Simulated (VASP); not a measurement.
Here is a VASP 6.6.1 calculation.

INCAR

```
PREC     = Accurate       # precision mode
ENCUT    = 520            # plane-wave cutoff, eV
EDIFF    = 1E-8           # SCF threshold, eV
ISMEAR   = 0              # smearing method
SIGMA    = 0.01           # smearing width, eV
LREAL    = False          # projectors in reciprocal space
LASPH    = True           # aspherical terms in the spheres
NELM     = 100            # most SCF steps
ALGO     = Normal         # electronic algorithm
ISIF     = 2              # what is computed and relaxed
LWAVE    = False          # write WAVECAR
LCHARG   = False          # write CHGCAR
METAGGA  = R2SCAN         # meta-GGA
LMIXTAU  = True         
LCALCEPS = True
```

Contents of KPOINTS:

```
regular mesh
0
Gamma
  6 6 6
```

POSCAR

```
PbS
1.0
    0.0000000000      3.0768496565      3.0768496565
    3.0768496565      0.0000000000      3.0768496565
    3.0768496565      3.0768496565      0.0000000000
Pb S
1 1
Direct
    0.0000000000      0.0000000000      0.0000000000
    0.5000000000      0.5000000000      0.5000000000
```

Potentials or basis: VASP PAW PBE potentials, release 64 (Pb_d, S).

The run is started by

```console
$ cat potpaw_PBE.64/Pb_d/POTCAR potpaw_PBE.64/S/POTCAR > POTCAR
$ mpirun -np 1 vasp_std > vasp.out
```

Task: What does it give for the electronic dielectric tensor (diagonal)?

Result: 12.39.

Task: What does it give for the Born charges (mean of the diagonal)?

Result: Pb +4.34; S -4.34 e.

Task: Estimate the band gap on the k mesh.

Result: 0.98 eV.

Dipole moments of the cell (e·Å, modulo the quantum; the electronic one includes what the last applied field induces): ionic -18.461, -18.461, -18.461; electronic 0.000, 0.000, 0.037

Caveat: the cell differs from its parent crystal (strain +3.0%); spin-orbit coupling is left out, which moves the levels of the heavy elements. A k mesh can miss the band edges.

The VASP run behind this (2 atoms in its input) needed 38 min of wall time on one MPI rank of AMD EPYC 9R45 (Zen 5). The host was shared with other jobs, which can slow a run.

Refining the calculation:

There is a warning in the output of the VASP run above:

```
One or more components of EFIELD_PEAD are too large for comfort. In
all probability, you are too near to the onset of Zener tunneling.
Possible SOLUTIONS:
) Choose a smaller electric field.
) Use a less dense grid of k-points.
```

The finite field is too strong for this gap and k mesh. Near the onset of Zener tunnelling the polarised state is no longer stable, and the response needn't be linear. A weaker field also needs a tight EDIFF, as the signal shrinks with it.

So the calculation was run again with this line in the INCAR, and nothing else changed:

```
EFIELD_PEAD = 0.002 0.002 0.002
```

The warning no longer appears.

|  | first run | second run |
| --- | --- | --- |
| electronic dielectric constant, mean of the diagonal | 12.39 | 12.42 |
| largest Born charge in size, mean of the diagonal (e) | 4.34 | 4.43 |

With the change the largest Born charge rises by 0.09 e. The weaker field's signal is nearer the noise of the electronic convergence, so the difference is a guide to the uncertainty rather than a correction.

Both runs used VASP 6.6.1, the later one in a build with local bug fixes that don't change this comparison. The second took 12 min on one core of an Intel Xeon 6975P-C, on a shared host.
